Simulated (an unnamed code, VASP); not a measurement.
# AlAs in two plane-wave programs, part 3 of 3

Wanted: the spread between two codes on one cell, functional and k mesh. The cell is taken from a series of runs on this material, whose earlier steps may have relaxed, scaled, displaced or heated it; both programs get it as it stands.

VASP 6.6.1 and the unnamed code.

So far: Starting point; the unnamed code: zone-centre phonons, LDA; VASP: zone-centre phonons, LDA.

### Step 3. VASP: zone-centre phonons, LDA (continued)

Level of this step: LDA; plane waves and PAW (Al, As) (VASP).

Parts of OUTCAR (step 3):

```text
ion  position               nearest neighbor table
   1  0.000  0.000  0.000-   2 2.44   2 2.44   2 2.44   2 2.44
   2  0.250  0.250  0.250-   1 2.44   1 2.44   1 2.44   1 2.44

  LATTYP: Found a face centered cubic cell.
 ALAT       =     5.6266405364

 Subroutine GETGRP returns: Found 24 space group operations
 (whereof 24 operations were pure point group operations)

The static configuration has the point symmetry T_d .

 Found     29 irreducible k-points:

   k-points           NKPTS =     29   k-points in BZ     NKDIM =     29   number of bands    NBANDS=     10

   dimension x,y,z NGX =    30 NGY =   30 NGZ =   30
   dimension x,y,z NGXF=    60 NGYF=   60 NGZF=   60

   ENCUT  =  500.0 eV  36.75 Ry    6.06 a.u.   7.25  7.25  7.25*2*pi/ulx,y,z

   NELECT =       8.0000    total number of electrons

 k-points in reciprocal lattice and weights: Automatic mesh
   0.00000000  0.00000000  0.00000000       0.002
   0.12500000  0.00000000  0.00000000       0.016
   0.25000000  0.00000000  0.00000000       0.016
   0.37500000  0.00000000  0.00000000       0.016
   0.50000000  0.00000000  0.00000000       0.008
   0.12500000  0.12500000  0.00000000       0.012
   0.25000000  0.12500000  0.00000000       0.047
   0.37500000  0.12500000  0.00000000       0.047
   0.50000000  0.12500000  0.00000000       0.047
[...]
-0.37500000  0.50000000  0.12500000       0.023
  -0.25000000  0.50000000  0.25000000       0.012

 average (electrostatic) potential at core
       1 -74.1956       2 -52.8401

  Total        0.1252183      0.1252183      0.1252183      0.0000000      0.0000000     -0.0000000
  in kB        4.5049609      4.5049609      4.5049609      0.0000000      0.0000000     -0.0000000
  external PRESSURE =       4.5049609 kB  Pullay stress =       0.0000000 kB

  energy-cutoff  :      500.00
  volume of cell :       44.53
      direct lattice vectors                 reciprocal lattice vectors
     0.000000000  2.813320268  2.813320268    -0.177725944  0.177725944  0.177725944
     2.813320268  0.000000000  2.813320268     0.177725944 -0.177725944  0.177725944
     2.813320268  2.813320268  0.000000000     0.177725944  0.177725944 -0.177725944

 POSITION                                       TOTAL-FORCE (eV/Angst)
 -----------------------------------------------------------------------------------
      0.00000      0.00000      0.00000         0.000000      0.000000      0.000000
      1.40666      1.40666      1.40666        -0.000000     -0.000000     -0.000000
 -----------------------------------------------------------------------------------
    total drift:                                0.000000      0.000000      0.000000

 MACROSCOPIC STATIC DIELECTRIC TENSOR (including local field effects in DFT)
 ------------------------------------------------------
           9.968039    -0.000000     0.000000
           0.000000     9.968039     0.000000
          -0.000000     0.000000     9.968039
 ------------------------------------------------------

 PIEZOELECTRIC TENSOR (including local field effects)  for field in x, y, z        (C/m^2)
          XX          YY          ZZ          XY          YZ          ZX
  --------------------------------------------------------------------------------
  x     0.00000     0.00000    -0.00000     0.00000    -0.66293     0.00000
  y     0.00000    -0.00000    -0.00000     0.00000     0.00000    -0.66293
  z    -0.00000    -0.00000     0.00000    -0.66293     0.00000     0.00000

 BORN EFFECTIVE CHARGES (including local field effects) (in |e|, cummulative output)
 ---------------------------------------------------------------------------------
 ion    1
    1     2.15067     0.00000    -0.00000
    2     0.00000     2.15067    -0.00000
    3     0.00000     0.00000     2.15067
 ion    2
    1    -2.15067    -0.00000     0.00000
    2     0.00000    -2.15067     0.00000
    3     0.00000    -0.00000    -2.15067

 Eigenvectors and eigenvalues of the dynamical matrix
 ----------------------------------------------------

   1 f  =   10.836785 THz    68.089531 2PiTHz  361.476252 cm-1    44.817323 meV
             X         Y         Z           dx          dy          dz
      0.000000  0.000000  0.000000     0.000000    0.857388    0.000000
      1.406660  1.406660  1.406660     0.000000   -0.514671    0.000000

   2 f  =   10.836785 THz    68.089531 2PiTHz  361.476252 cm-1    44.817323 meV
             X         Y         Z           dx          dy          dz
      0.000000  0.000000  0.000000     0.857388    0.000000    0.000000
      1.406660  1.406660  1.406660    -0.514671    0.000000    0.000000

   3 f  =   10.836785 THz    68.089531 2PiTHz  361.476252 cm-1    44.817323 meV
             X         Y         Z           dx          dy          dz
      0.000000  0.000000  0.000000     0.000000    0.000000    0.857388
      1.406660  1.406660  1.406660     0.000000    0.000000   -0.514671

   4 f/i=    0.001407 THz     0.008840 2PiTHz    0.046932 cm-1     0.005819 meV
             X         Y         Z           dx          dy          dz
      0.000000  0.000000  0.000000    -0.514671    0.000000    0.000000
      1.406660  1.406660  1.406660    -0.857388    0.000000    0.000000

   5 f/i=    0.001407 THz     0.008840 2PiTHz    0.046932 cm-1     0.005819 meV
             X         Y         Z           dx          dy          dz
      0.000000  0.000000  0.000000     0.000000   -0.514671    0.000000
      1.406660  1.406660  1.406660     0.000000   -0.857388    0.000000

   6 f/i=    0.001407 THz     0.008840 2PiTHz    0.046932 cm-1     0.005819 meV
             X         Y         Z           dx          dy          dz
      0.000000  0.000000  0.000000     0.000000    0.000000   -0.514671
      1.406660  1.406660  1.406660     0.000000    0.000000   -0.857388

 MACROSCOPIC STATIC DIELECTRIC TENSOR IONIC CONTRIBUTION
 ------------------------------------------------------
           1.971450     0.000000     0.000000
           0.000000     1.971450     0.000000
           0.000000     0.000000     1.971450
 ------------------------------------------------------

 ELASTIC MODULI CONTR FROM IONIC RELAXATION (kBar)
 Direction    XX          YY          ZZ          XY          YZ          ZX
 --------------------------------------------------------------------------------
 XX          -0.0000     -0.0000     -0.0000     -0.0000     -0.0000     -0.0000
 YY          -0.0000     -0.0000     -0.0000     -0.0000     -0.0000      0.0000
 ZZ          -0.0000     -0.0000     -0.0000     -0.0000     -0.0000     -0.0000
 XY          -0.0000     -0.0000     -0.0000   -248.1103     -0.0000     -0.0000
 YZ          -0.0000     -0.0000     -0.0000     -0.0000   -248.1103     -0.0000
 ZX          -0.0000      0.0000     -0.0000     -0.0000     -0.0000   -248.1103
 --------------------------------------------------------------------------------

 PIEZOELECTRIC TENSOR IONIC CONTR  for field in x, y, z        (C/m^2)
          XX          YY          ZZ          XY          YZ          ZX
  --------------------------------------------------------------------------------
  x     0.00000     0.00000     0.00000     0.00000     0.65809     0.00000
  y     0.00000    -0.00000     0.00000     0.00000     0.00000     0.65809
  z     0.00000     0.00000     0.00000     0.65809     0.00000     0.00000
```

### Step 4. Comparison

Known differences besides the potentials themselves: the two LDA forms differ slightly; fixed occupations in the unnamed code, narrow Gaussian smearing in VASP; VASP's response is taken on the typed mesh, the unnamed code refines its own for the field response alone; the data sets hold 18 valence electrons in the unnamed code (on norm-conserving files, of PseudoDojo where its log says so) and 8 in VASP; the cutoff is 925.187 eV in the unnamed code and 500 eV in VASP; VASP's log shows a relativistic correction to its local exchange, the unnamed code's none; the unnamed code's log warns that its cutoff lies below the recommended one. Total energies have different zeros and are not compared.

Compared:

```
                                     quantity  unnamed  VASP  difference
                                        ε∞ xx    9.40   9.97     -5.71 %
                                        ε∞ yy    9.40   9.97     -5.71 %
                                        ε∞ zz    9.40   9.97     -5.71 %
Born charge of Al1 (mean of the diagonal) (e)    2.13   2.15       -0.02
Born charge of As2 (mean of the diagonal) (e)   -2.13  -2.15       +0.02
                   optical mode 1 to 3 (cm⁻¹)   358.4  361.5     -0.85 %
```

Modes are paired by rising frequency, not by their patterns, so a pair may set unlike modes beside each other; they are those without the splitting of longitudinal modes.

### Step 5. What the set-up changes

Further runs change the set-up of one program: the unnamed code's method, potentials or start, or VASP's data sets, cutoff or form of LDA. The table gives the unnamed code less VASP for each quantity, since a change that brings one quantity closer may part another.

```
                                                       run  ε∞ xx (%)  ε∞ yy (%)  ε∞ zz (%)  optical mode 1 to 3 (%)  Born charge of Al1 (mean of the diagonal) (e)  Born charge of As2 (mean of the diagonal) (e)
                                                  as above       -5.7       -5.7       -5.7                    -0.85                                         -0.019                                          0.019
VASP with the data sets Al and As_d and a cutoff of 600 eV       -5.6       -5.6       -5.6                    -0.31                                         -0.032                                          0.032
```

### Step 6. Outcome

```
difference in ε∞ xx (zone-centre phonons, LDA) : -5.7 %
```

**Reading.** The difference in ε∞ xx is -5.7 % (zone-centre phonons, LDA), beyond the 5 % picked in this series as the mark of a large difference. The data sets hold unlike numbers of valence electrons (18 in the unnamed code and 8 in VASP), so part of the differences may come from the potentials. Zone-centre phonons, LDA, VASP with the data sets Al and As_d and a cutoff of 600 eV: the difference in optical mode 1 to 3 goes from -0.85 to -0.31 %; the difference in Born charge of Al1 (mean of the diagonal) goes from -0.019 to -0.032 e; the difference in Born charge of As2 (mean of the diagonal) goes from 0.019 to 0.032 e. Such differences can come from data sets, numerical settings and the points named under the comparisons, not from the functional's error against experiment.

### Going back: too coarse a k mesh for the dielectric tensor

The dielectric tensor of VASP's phonon run of AlAs at LDA with ENCUT = 500 comes from a 8×8×8 mesh. It converges far more slowly with the k mesh than the energy does, because the transitions with the least energy weigh most and often lie in a small part of the zone. VASP doesn't warn of that, so only denser meshes can show it.

The rerun has a denser mesh (without the modes, to save time). Changes to INCAR:

```diff
-IBRION = 8
-KPAR = 2
+KPAR = 4
```

KPOINTS:

```
Automatic mesh
0
Gamma
16 16 16
0 0 0
```

KPAR shares the k points among the ranks. Before and after:

| run | k mesh | ε∞ xx | Born charge xx of the first Al (e) | Born charge xx of the first As (e) |
| --- | --- | --- | --- | --- |
| first run | 8×8×8 | 9.968 | 2.151 | -2.151 |
| the same again | 8×8×8 | 9.968 | 2.151 | -2.151 |
| test | 12×12×12 | 9.479 | 2.123 | -2.123 |
| rerun | 16×16×16 | 9.431 | 2.122 | -2.122 |

The last two rows agree within 0.048 in ε∞ and 0.002 e, so these results are converged in this setting to about that. The first run was on 2 MPI ranks of Intel Xeon 6975P-C (Granite Rapids), shared host. The new runs used another build of VASP 6.6.1, on 4 MPI ranks of AMD EPYC (Zen 3) in a virtual machine, shared host.

The same test was made on these other runs of the study:

| run | quantity | first | rerun |
| --- | --- | --- | --- |
| LDA phonon run, Al + As_d, rerun on 16×16×16 | ε∞ xx | 9.953 | 9.418 |

ε∞ xx goes from 9.968 to 9.431 (-5.4 %). The new values replace the first ones. Whatever else rests on the first run is still printed as it gave it, and may be off too.

Beside the unnamed code, whose run is unchanged and keeps its own mesh (differences are the unnamed code less VASP):

| quantity | unnamed code | VASP, first | VASP, rerun | difference, first | difference, rerun |
| --- | --- | --- | --- | --- | --- |
| ε∞ xx, LDA phonon run, Al + As | 9.399 | 9.968 | 9.431 | -0.569 | -0.032 |
| mean Born charge of the first Al (e), LDA phonon run, Al + As | 2.132 | 2.151 | 2.122 | -0.019 | +0.010 |
| mean Born charge of the first As (e), LDA phonon run, Al + As | -2.132 | -2.151 | -2.122 | +0.019 | -0.010 |

The rerun lies closer to the unnamed code in every row, so VASP's set-up was at least part of the first difference there.

[Lines on the potential files, build, host, timing and source positions are cut from VASP's logs without a mark.]

[Logs are printed without paths, hosts, clocks, repeated set-up lines and the standing remarks that a program may print on its own settings, such as how far it seeks lower states.]

[Hosts, paths, dates, database ids (printed as entryN), source tags and the programs' standing remarks are cut or masked in the printed files.]

[VASP runs that did not converge can be left out without a line of their own.]
